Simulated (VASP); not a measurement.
Runs of VASP 6.6.1 on GdO. Symmetry: F-43m, No. 216, cubic system. The conventional cell has a = 5.400 Å, b = 5.400 Å, c = 5.400 Å, α = 90.00°, β = 90.00°, γ = 90.00°. Gd (site symmetry -43m) is surrounded by 4 O at 2.34 Å. Around O (site symmetry -43m) lie 4 Gd at 2.34 Å. The cell comes from a database or a generator and needn't be the stable form of this composition.

| level | spin | U | fixed moment (μB) | gap on the mesh (eV) | pressure (GPa) | moment (μB) |
| --- | --- | --- | --- | --- | --- | --- |
| PBEsol+U | collinear, random start | Gd f U = 4 eV | - | none | -3.9 | 7.86 |
| PBEsol+U | collinear, ferromagnetic start | Gd f U = 4 eV | 2 | - | -3.2 | 2.00 |
| PBEsol+U | collinear, zero start | Gd f U = 4 eV | - | - | -3.9 | 7.86 |
| PBEsol+U | off | Gd f U = 4 eV | - | 0.43 | -4.1 | - |
| PBEsol+U | collinear, ferromagnetic start | Gd f U = 5 eV | 1 | - | -3.3 | 1.00 |
| PBEsol+U | collinear, ferromagnetic start | Gd f U = 4 eV | - | none | -4.0 | 7.86 |
| PBE+U | collinear, ferromagnetic start | Gd f U = 8 eV | - | none | 0.1 | (b) |
| PBEsol+U | collinear, ferromagnetic start | Gd f U = 5 eV | - | none | (c) | (a) |

Alike in all rows: task single point; potentials or basis VASP PAW PBE potentials, release 64 (Gd, O); cell as given; k mesh 6 × 6 × 6; cutoff (eV) 520; smearing gaussian 0.05 eV.

Task: Estimate the missing entries.

Result: (a) 7.88; (b) 7.92; (c) -3.8.

Caveats: spin-orbit coupling is left out, which moves the levels of the heavy elements; the PAW data sets were made with another functional, which shifts forces and pressure a little (some runs); a cell with one magnetic atom can't hold antiferromagnetic order, which such compounds often take (some runs); the moment is held away from its start (some runs); the total moment is fixed, so each spin has its own Fermi level (some runs); the bands computed are all filled at some k points, so no gap is given (some runs).

A k mesh can miss the band edges, and the runs leave out spin-orbit coupling on Gd.

A gap of «none» marks a metal or a gap under the smearing width.

Wall times with 2 atoms in the input: PBEsol+U single point (7 runs), 22 s to 4.1 min each; PBE+U single point, 2.8 min. They ran on one MPI rank of Intel Xeon Platinum 8375C (Ice Lake). Launch command: `mpirun -np 1 vasp_std > vasp.out`. Each time covers all that its run computed. The hosts were shared with other jobs, which can slow a run.

A second look at the settings:

There is a warning in the output of one of the VASP runs behind these results (GdO, PBEsol+U, 6×6×6 mesh):

```
Your highest band is occupied at some k-points! Unless you are
performing a calculation for an insulator or semiconductor, without
unoccupied bands, you have included TOO FEW BANDS!! Please increase
the parameter NBANDS in file INCAR to ensure that the highest band
is unoccupied at all k-points. It is always recommended to include
a few unoccupied bands to accelerate the convergence of
molecular-dynamics runs (even for insulators or semiconductors),
since the presence of unoccupied bands improves wavefunction
prediction and helps to suppress 'band-crossings'.
```

With 16 bands the highest one wasn't always empty. A run without an empty band can't tell whether further states should be occupied, and if they should, its results are off.

The run was repeated with this line in the INCAR, and nothing else changed:

```
NBANDS = 23
```

The warning no longer appears.

|  | first run | second run |
| --- | --- | --- |
| energy per atom, σ → 0 (eV) | -11.2002 | -6.4336 |
| size of the cell's net moment (μB) | 7.86 | 0.00 |

With the change the energy per atom rises by 4.7666 eV and the net moment falls by 7.86 μB. The two runs also end with different moments, so these changes include that of the magnetic state. The second has the higher free energy, so it isn't the ground state, and its values don't replace the first's.

Both runs used VASP 6.6.1, the later one in a build with local bug fixes that don't change this comparison. The second took 35 s on one core of an Intel Xeon 6975P-C, on a shared host.
